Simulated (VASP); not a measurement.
# What goes wrong when the modes of Osmium are computed with a bad input

Some phonon runs on Osmium get a fault in the input on purpose. Which of them show, and how? The starting structure is a measured crystal structure from the Crystallography Open Database.

Program: VASP 6.6.1. Level of theory: Kohn-Sham DFT with plane waves and PAW; LDA. Results are calculated unless marked as measured.

**1. The starting structure**

It takes space group P6_3/mmc (No. 194, hexagonal). The conventional cell has a = 2.734 Å, b = 2.734 Å, c = 4.320 Å, α = 90.00°, β = 90.00°, γ = 120.00°. Os has 12 Os at 2.68 to 2.73 Å nearest.

As a file:

```xyz
2
Lattice="2.7341 0.0000 0.0000 -1.3671 2.3678 0.0000 0.0000 0.0000 4.3197" Properties=species:S:1:pos:R:3 pbc="T T T"
Os    1.3671    0.7893    3.2398
Os    0.0000    1.5785    1.0799
```

**2. Reference modes**

The cell comes from a relaxation at this level, not shown (27.46 Å³).

Contents of INCAR:

```
SYSTEM = Os
PREC = Accurate
ENCUT = 450
EDIFF = 1E-08
NELM = 100
ISMEAR = 1
SIGMA = 0.15
LREAL = .FALSE.
ALGO = Normal
GGA = CA
NBANDS = 14
LORBIT = 11
LWAVE = .FALSE.
LCHARG = .FALSE.
KPAR = 2
IBRION = 8
ISIF = 2
```

Contents of POSCAR:

```
Os
1.0
    2.7169082584      0.0000000000      0.0000000000
   -1.3584541292      2.3529115716      0.0000000000
    0.0000000000      0.0000000000      4.2960881952
Os
2
Direct
    0.6666666667      0.3333333333      0.7500000000
    0.3333333333      0.6666666667      0.2500000000
```

Contents of KPOINTS:

```
Automatic mesh
0
Gamma
18 18 10
0 0 0
```

PAW data sets: Os (LDA family, release 64).

On the command line:

```bash
mpirun -np 2 vasp_std
```

The program printed:

```text
[banner, memory and clock lines left out]
running    2 mpi-ranks, on    1 nodes
 distrk:  each k-point on    1 cores,    2 groups
 distr:  one band on    1 cores,    1 groups

 POSCAR found type information on POSCAR Os
 POSCAR found :  1 types and       2 ions
 LDA part: xc-table for (Slater(with rela. corr.)+CA(PZ))
 , standard interpolation
 POSCAR, INCAR and KPOINTS ok, starting setup
 FFT: planning ... GRIDC
 FFT: planning ... GRID_SOFT
 FFT: planning ... GRID
 WAVECAR not read
 entering main loop
       N       E                     dE             d eps       ncg     rms          rms(c)
DAV:   1     0.831540423394E+02    0.83154E+02   -0.69556E+03  6216   0.974E+02
DAV:   2    -0.228625087501E+02   -0.10602E+03   -0.93858E+02  6510   0.323E+02
DAV:   3    -0.268614698875E+02   -0.39990E+01   -0.38448E+01  8040   0.540E+01
DAV:   4    -0.268937664547E+02   -0.32297E-01   -0.32106E-01  6788   0.482E+00
DAV:   5    -0.268939390554E+02   -0.17260E-03   -0.17259E-03  8046   0.321E-01    0.344E+01
DAV:   6    -0.256516213033E+02    0.12423E+01   -0.11678E+00  7602   0.942E+00    0.153E+01
DAV:   7    -0.253104487869E+02    0.34117E+00   -0.70920E-01  7776   0.717E+00    0.909E-01
DAV:   8    -0.253018023891E+02    0.86464E-02   -0.70094E-03  6366   0.654E-01    0.363E-01
DAV:   9    -0.252998379482E+02    0.19644E-02   -0.15269E-03  7380   0.388E-01    0.490E-02
DAV:  10    -0.252998422605E+02   -0.43123E-05   -0.24803E-05  7674   0.381E-02    0.162E-02
DAV:  11    -0.252998362481E+02    0.60124E-05   -0.18965E-06  7050   0.165E-02    0.103E-03
DAV:  12    -0.252998361660E+02    0.82058E-07   -0.49490E-08  7626   0.231E-03    0.153E-04
DAV:  13    -0.252998361641E+02    0.18914E-08   -0.14078E-09  4302   0.391E-04
   1 F= -.25299836E+02 E0= -.25299378E+02  d E =-.137454E-02
 Linear response reoptimize wavefunctions to high precision
DAV:   1    -0.252998361637E+02    0.38676E-09   -0.15462E-10  4674   0.111E-04
DAV:   2    -0.252998361637E+02   -0.19554E-10   -0.11096E-11  3522   0.363E-05
 Linear response DOF=           2
 Linear response progress:
  Degree of freedom:   1/  2
       N       E                     dE             d eps       ncg     rms          rms(c)
RMM:   1    -0.197006857473E+00   -0.19701E+00   -0.11187E-01 46074   0.249E+00
RMM:   2    -0.193429189359E+00    0.35777E-02   -0.18601E-03 39935   0.488E-01    0.155E-01
RMM:   3    -0.192206950145E+00    0.12222E-02   -0.51649E-04 43082   0.152E-01    0.858E-02
RMM:   4    -0.191578525885E+00    0.62842E-03   -0.74419E-04 43447   0.180E-01    0.115E-02
RMM:   5    -0.191638635905E+00   -0.60110E-04   -0.93030E-06 44702   0.236E-02    0.285E-03
RMM:   6    -0.191626101495E+00    0.12534E-04   -0.79425E-07 44659   0.549E-03    0.131E-03
RMM:   7    -0.191622726850E+00    0.33746E-05   -0.30478E-08 45604   0.131E-03    0.771E-04
RMM:   8    -0.191620169900E+00    0.25570E-05   -0.15721E-08 44688   0.100E-03    0.852E-05
RMM:   9    -0.191619599460E+00    0.57044E-06   -0.16273E-08 46066   0.120E-04    0.213E-05
RMM:  10    -0.191619447587E+00    0.15187E-06   -0.17029E-09 46179   0.179E-05    0.365E-06
RMM:  11    -0.191619434353E+00    0.13233E-07   -0.28095E-09 44537   0.714E-06    0.801E-07
RMM:  12    -0.191619439356E+00   -0.50023E-08   -0.63088E-10 34391   0.411E-06    0.249E-07
 first order change of Fermi-energy  -0.12823E-04
 force on displaced ion       1 direction 1 : -10.308   0.001   0.000
 Linear response progress:
  Degree of freedom:   2/  2
       N       E                     dE             d eps       ncg     rms          rms(c)
RMM:   1    -0.252155245633E+00   -0.25216E+00   -0.14030E-01 15966   0.263E+00
RMM:   2    -0.243345266581E+00    0.88100E-02   -0.85474E-04 13003   0.685E-01    0.186E-01
RMM:   3    -0.243160424002E+00    0.18484E-03   -0.35045E-04 14874   0.140E-01    0.104E-01
RMM:   4    -0.243306594763E+00   -0.14617E-03   -0.53427E-04 14840   0.147E-01    0.114E-02
RMM:   5    -0.243352015162E+00   -0.45420E-04   -0.33851E-05 15321   0.170E-02    0.519E-03
RMM:   6    -0.243365660173E+00   -0.13645E-04   -0.11526E-05 15061   0.412E-03    0.317E-03
RMM:   7    -0.243370392145E+00   -0.47320E-05   -0.42221E-08 15328   0.249E-03    0.447E-04
RMM:   8    -0.243368261650E+00    0.21305E-05    0.83943E-08 15351   0.494E-04    0.141E-04
RMM:   9    -0.243367079461E+00    0.11822E-05   -0.55914E-08 15448   0.199E-04    0.221E-05
RMM:  10    -0.243367110257E+00   -0.30796E-07   -0.78768E-08 14710   0.522E-05    0.298E-06
RMM:  11    -0.243367112222E+00   -0.19652E-08   -0.98063E-09 15665   0.168E-05    0.222E-06
 first order change of Fermi-energy   0.11534E-03
 force on displaced ion       1 direction 3 :   0.000  -0.000 -17.832
 Linear response finished
```

It took 3.6 min on 2 MPI ranks of Intel Xeon 6975P-C (Granite Rapids), shared host; peak memory 1.3 GiB.

Lines that name or quote the potential files are left out of all logs, and their timing lines are given in words.

OUTCAR, selected parts (step 2):

```text
ion  position               nearest neighbor table
   1  0.667  0.333  0.750-   2 2.66   2 2.66   2 2.66   2 2.66   2 2.66   2 2.66
   2  0.333  0.667  0.250-   1 2.66   1 2.66   1 2.66   1 2.66   1 2.66   1 2.66

  LATTYP: Found a hexagonal cell.
 ALAT       =     2.7169082584
 C/A-ratio  =     1.5812415388

 Subroutine GETGRP returns: Found 24 space group operations
 (whereof 12 operations were pure point group operations)

The static configuration has the point symmetry D_3d.
 The point group associated with its full space group is D_6h.

 Found    222 irreducible k-points:

   k-points           NKPTS =    222   k-points in BZ     NKDIM =    222   number of bands    NBANDS=     14

   dimension x,y,z NGX =    20 NGY =   20 NGZ =   30
   dimension x,y,z NGXF=    40 NGYF=   40 NGZF=   60

   ENCUT  =  450.0 eV  33.07 Ry    5.75 a.u.   4.70  4.70  7.43*2*pi/ulx,y,z

   NELECT =      16.0000    total number of electrons

 k-points in reciprocal lattice and weights: Automatic mesh
   0.00000000  0.00000000  0.00000000       0.000
   0.05555556  0.00000000  0.00000000       0.002
   0.11111111  0.00000000  0.00000000       0.002
   0.16666667 -0.00000000  0.00000000       0.002
   0.22222222  0.00000000  0.00000000       0.002
   0.27777778  0.00000000  0.00000000       0.002
   0.33333333 -0.00000000  0.00000000       0.002
   0.38888889 -0.00000000  0.00000000       0.002
   0.44444444  0.00000000  0.00000000       0.002
[...]
0.33333333  0.27777778  0.50000000       0.004
   0.33333333  0.33333333  0.50000000       0.001

 average (electrostatic) potential at core
       1 -43.2737       2 -43.2737

  Total        0.0026585      0.0026585      0.0023452      0.0000000     -0.0000000     -0.0000000
  in kB        0.1550951      0.1550951      0.1368156      0.0000000     -0.0000000     -0.0000000
  external PRESSURE =       0.1490020 kB  Pullay stress =       0.0000000 kB

  energy-cutoff  :      450.00
  volume of cell :       27.46
      direct lattice vectors                 reciprocal lattice vectors
     2.716908258  0.000000000  0.000000000     0.368065428  0.212502674  0.000000000
    -1.358454129  2.352911572  0.000000000     0.000000000  0.425005347  0.000000000
     0.000000000  0.000000000  4.296088195     0.000000000  0.000000000  0.232769895

 POSITION                                       TOTAL-FORCE (eV/Angst)
 -----------------------------------------------------------------------------------
      1.35845      0.78430      3.22207         0.000000     -0.000000      0.000000
     -0.00000      1.56861      1.07402        -0.000000      0.000000      0.000000
 -----------------------------------------------------------------------------------
    total drift:                                0.000000     -0.000000     -0.000000

 Eigenvectors and eigenvalues of the dynamical matrix
 ----------------------------------------------------

   1 f  =    6.769511 THz    42.534093 2PiTHz  225.806588 cm-1    27.996436 meV
             X         Y         Z           dx          dy          dz
      1.358454  0.784304  3.222066    -0.000000   -0.000000   -0.707107
     -0.000000  1.568608  1.074022     0.000000    0.000000    0.707107

   2 f  =    5.146862 THz    32.338689 2PiTHz  171.680846 cm-1    21.285702 meV
             X         Y         Z           dx          dy          dz
      1.358454  0.784304  3.222066     0.000001    0.707107    0.000000
     -0.000000  1.568608  1.074022    -0.000001   -0.707107    0.000000

   3 f  =    5.146862 THz    32.338689 2PiTHz  171.680846 cm-1    21.285702 meV
             X         Y         Z           dx          dy          dz
      1.358454  0.784304  3.222066     0.707107   -0.000001   -0.000000
     -0.000000  1.568608  1.074022    -0.707107    0.000001   -0.000000

   4 f  =    0.000000 THz     0.000000 2PiTHz    0.000001 cm-1     0.000000 meV
             X         Y         Z           dx          dy          dz
      1.358454  0.784304  3.222066     0.631194   -0.304321    0.094780
     -0.000000  1.568608  1.074022     0.631194   -0.304321    0.094780

   5 f/i=    0.000000 THz     0.000000 2PiTHz    0.000002 cm-1     0.000000 meV
             X         Y         Z           dx          dy          dz
      1.358454  0.784304  3.222066    -0.315593   -0.567228    0.280452
     -0.000000  1.568608  1.074022    -0.315593   -0.567228    0.280452

   6 f/i=    0.000000 THz     0.000001 2PiTHz    0.000004 cm-1     0.000001 meV
             X         Y         Z           dx          dy          dz
      1.358454  0.784304  3.222066    -0.044669   -0.292645   -0.642155
     -0.000000  1.568608  1.074022    -0.044669   -0.292645   -0.642155

 ELASTIC MODULI CONTR FROM IONIC RELAXATION (kBar)
 Direction    XX          YY          ZZ          XY          YZ          ZX
 --------------------------------------------------------------------------------
 XX         -12.0577     12.0577     -0.0000     -0.0000     -0.0000      0.0000
 YY          12.0577    -12.0577      0.0000      0.0000      0.0000      0.0000
 ZZ          -0.0000      0.0000     -0.0000     -0.0000      0.0000      0.0000
 XY          -0.0000      0.0000     -0.0000    -12.0577      0.0000      0.0000
 YZ          -0.0000      0.0000      0.0000      0.0000     -0.0000      0.0000
 ZX           0.0000      0.0000      0.0000      0.0000      0.0000      0.0000
 --------------------------------------------------------------------------------
```

Energies printed during the response cycles are not total energies of the cell.

Reference: the zone-centre modes are B1g 225.8, E2g 171.7 cm⁻¹.

**3. Modes with finite displacements, else as the reference**

Against step 2 the input has IBRION = 6, NFREE = 2 and POTIM = 0.015 (also changed: NSW).

INCAR: that of step 2 with these lines changed.

```diff
@@ -15,3 +15,6 @@
 KPAR = 2
-IBRION = 8
+IBRION = 6
+NFREE = 2
+POTIM = 0.015
+NSW = 1
 ISIF = 2
```

POSCAR is that of step 2.

KPOINTS is that of step 2.

On the command line:

```bash
mpirun -np 2 vasp_std
```

The program printed:

```text
[... set-up lines as in an earlier step ...]
 entering main loop
       N       E                     dE             d eps       ncg     rms          rms(c)
[... 13 cycles as in an earlier step ...]
   1 F= -.25299836E+02 E0= -.25299378E+02  d E =-.137454E-02
[...]
2 F= -.25298677E+02 E0= -.25298220E+02  d E =-.136935E-02
[...]
3 F= -.25298677E+02 E0= -.25298220E+02  d E =-.136936E-02
[...]
4 F= -.25297831E+02 E0= -.25297363E+02  d E =-.140361E-02
[...]
5 F= -.25297831E+02 E0= -.25297363E+02  d E =-.140361E-02
 Finite differences progress:
  Degree of freedom:   2/  2
  Displacement:        2/  2
  Total:               4/  4
```

The job ended after 2.8 min (2 MPI ranks; peak memory 1 GiB).

From OUTCAR (step 3):

```text
  Total        0.0086000      0.0086000      0.0213572      0.0000000      0.0000000      0.0000000
  in kB        0.5017125      0.5017125      1.2459504      0.0000000      0.0000000      0.0000000
  external PRESSURE =       0.7497918 kB  Pullay stress =       0.0000000 kB

 POSITION                                       TOTAL-FORCE (eV/Angst)
 -----------------------------------------------------------------------------------
      1.35845      0.78430      3.20707        -0.000000      0.000000      0.267466
     -0.00000      1.56861      1.07402         0.000000     -0.000000     -0.267466
 -----------------------------------------------------------------------------------
    total drift:                               -0.000000      0.000000     -0.000074

  FREE ENERGIE OF THE ION-ELECTRON SYSTEM (eV)
  ---------------------------------------------------
  free  energy   TOTEN  =       -25.2978306297 eV

  energy  without entropy=      -25.2964270205  energy(sigma->0) =      -25.29736276

[... 2 parts as in an earlier step ...]

[... 1 further part left out ...]
[key lines of the parts left out:]
E-fermi :   9.6684
```

The last energy, forces and stress in OUTCAR belong to the last displaced cell, not to that of POSCAR.

With finite displacements, else as the reference the modes are B1g 225.8, E2g 171.7 cm⁻¹, as with the reference.

**4. Modes with one-sided displacements**

A slip made on purpose: one-sided displacements. Against step 2 the input has IBRION = 6, NFREE = 1 and POTIM = 0.015 (also changed: NELM and NSW).

INCAR: that of step 3 with these lines changed.

```diff
@@ -4,3 +4,3 @@
 EDIFF = 1E-08
-NELM = 100
+NELM = 60
 ISMEAR = 1
@@ -16,3 +16,3 @@
 IBRION = 6
-NFREE = 2
+NFREE = 1
 POTIM = 0.015
```

POSCAR is that of step 3.

KPOINTS is that of step 3.

On the command line:

```bash
mpirun -np 2 vasp_std
```

The program printed:

```text
[... set-up lines as in an earlier step ...]
 entering main loop
       N       E                     dE             d eps       ncg     rms          rms(c)
[... 13 cycles as in an earlier step ...]
   1 F= -.25299836E+02 E0= -.25299378E+02  d E =-.137454E-02
 Found     2 degrees of freedom:
 Finite differences POTIM= 0.01500 DOF=   2
[...]
N       E                     dE             d eps       ncg     rms          rms(c)
[... 7 cycles as in an earlier step ...]
   2 F= -.25298677E+02 E0= -.25298220E+02  d E =-.136935E-02
 Finite differences progress:
  Degree of freedom:   1/  2
  Displacement:        1/  1
  Total:               1/  2
[...]
N       E                     dE             d eps       ncg     rms          rms(c)
DAV:   1    -0.252977962135E+02    0.88046E-03   -0.20446E+00  9240   0.884E+00    0.157E-01
DAV:   2    -0.252981990236E+02   -0.40281E-03   -0.99379E-03 11988   0.118E+00    0.999E-02
DAV:   3    -0.252978299424E+02    0.36908E-03   -0.47813E-04 10278   0.152E-01    0.278E-02
DAV:   4    -0.252978188716E+02    0.11071E-04   -0.83614E-05 12084   0.621E-02    0.519E-03
[...]
DAV:  10    -0.252978305839E+02   -0.28616E-06   -0.48764E-11  4890   0.608E-05    0.117E-05
DAV:  11    -0.252978306062E+02   -0.22318E-07   -0.74016E-12  4764   0.292E-05    0.433E-06
DAV:  12    -0.252978306134E+02   -0.71437E-08   -0.12763E-12  4722   0.960E-06
   3 F= -.25297831E+02 E0= -.25297363E+02  d E =-.140361E-02
 Finite differences progress:
  Degree of freedom:   2/  2
  Displacement:        1/  1
  Total:               2/  2
```

The job ended after 1.8 min (2 MPI ranks; peak memory 0.79 GiB; 3.5 min of CPU time).

OUTCAR, selected parts (step 4):

```text
  Total        0.0085252      0.0085252      0.0213008      0.0000000     -0.0000000      0.0000000
  in kB        0.4973498      0.4973498      1.2426618      0.0000000     -0.0000000      0.0000000
  external PRESSURE =       0.7457871 kB  Pullay stress =       0.0000000 kB

 POSITION                                       TOTAL-FORCE (eV/Angst)
 -----------------------------------------------------------------------------------
      1.35845      0.78430      3.23707        -0.000000      0.000000     -0.267505
     -0.00000      1.56861      1.07402         0.000000     -0.000000      0.267505
 -----------------------------------------------------------------------------------
    total drift:                                0.000000      0.000000     -0.000003

  FREE ENERGIE OF THE ION-ELECTRON SYSTEM (eV)
  ---------------------------------------------------
  free  energy   TOTEN  =       -25.2978306134 eV

  energy  without entropy=      -25.2964270049  energy(sigma->0) =      -25.29736274

[... 2 parts as in an earlier step ...]

[... 1 further part left out ...]
[key lines of the parts left out:]
E-fermi :   9.6684
```

With one-sided displacements the modes are B1g 225.8, E2g 171.7 cm⁻¹, as with finite displacements, else as the reference.

**A check: too coarse a k mesh for the modes**

The reference modes, of the phonon run in step 2, come from an 18×18×10 mesh. Force constants can need a much denser mesh than the energy does, above all for a soft mode, which is a small difference of large terms, or where a displacement moves states near the Fermi level. VASP doesn't warn of that.

Below, "first run" is the phonon run in step 2. The reruns have denser meshes. Changes from the first run's INCAR to the rerun's:

```diff
-KPAR = 2
```

The rerun's KPOINTS:

```
Automatic mesh
0
Gamma
46 46 26
0 0 0
```

KPAR sets how the ranks divide the work, and VASP may round the number of bands up to suit it. The runs side by side (optical modes are numbered from each first run's own lowest and followed by their patterns; imaginary ones are negative):

| run | k mesh | optical mode 1 (cm⁻¹) | optical mode 3 (cm⁻¹) | wall time |
| --- | --- | --- | --- | --- |
| first run | 18×18×10 | 171.7 | 225.8 | 3.6 min on 2 ranks |
| the same again | 18×18×10 | 171.7 | 225.8 | 3 min on 2 ranks |
| test | 24×24×14 | 161.6 | 221.3 | 3.2 min on 4 ranks |
| test | 30×30×16 | 169.1 | 222.8 | 7.1 min on 4 ranks |
| test | 36×36×20 | 168.9 | 223.6 | 9.9 min on 8 ranks |
| rerun | 46×46×26 | 169.2 | 223.0 | 14 min on 16 ranks |

The last three rows agree within 0.8 cm⁻¹, so the tabulated values have converged to about that. The first run was on 2 MPI ranks of Intel Xeon 6975P-C (Granite Rapids), shared host. The later ones used another build of VASP 6.6.1, on AMD EPYC (Zen 3, Zen 4 and Zen 5) in virtual machines on shared hosts, so their times compare only roughly.

The following had the same fault, and got the rerun's setting too:

| run | quantity | first | rerun | wall time of the rerun |
| --- | --- | --- | --- | --- |
| LDA phonon run (step 3) | optical mode 1 (cm⁻¹) | 171.7 | 168.8 | 53 min on 16 ranks |

The values in the table change little.

(Continued in part 2 of 2.)

[Lines on the potential files, build, host, timing and source positions are cut from VASP's logs without a mark.]

[Logs are printed without paths, hosts, clocks, repeated set-up lines and the standing remarks that a program may print on its own settings, such as how far it seeks lower states.]

[Hosts, paths, dates, database ids (printed as entryN), source tags and the programs' standing remarks are cut or masked in the printed files.]
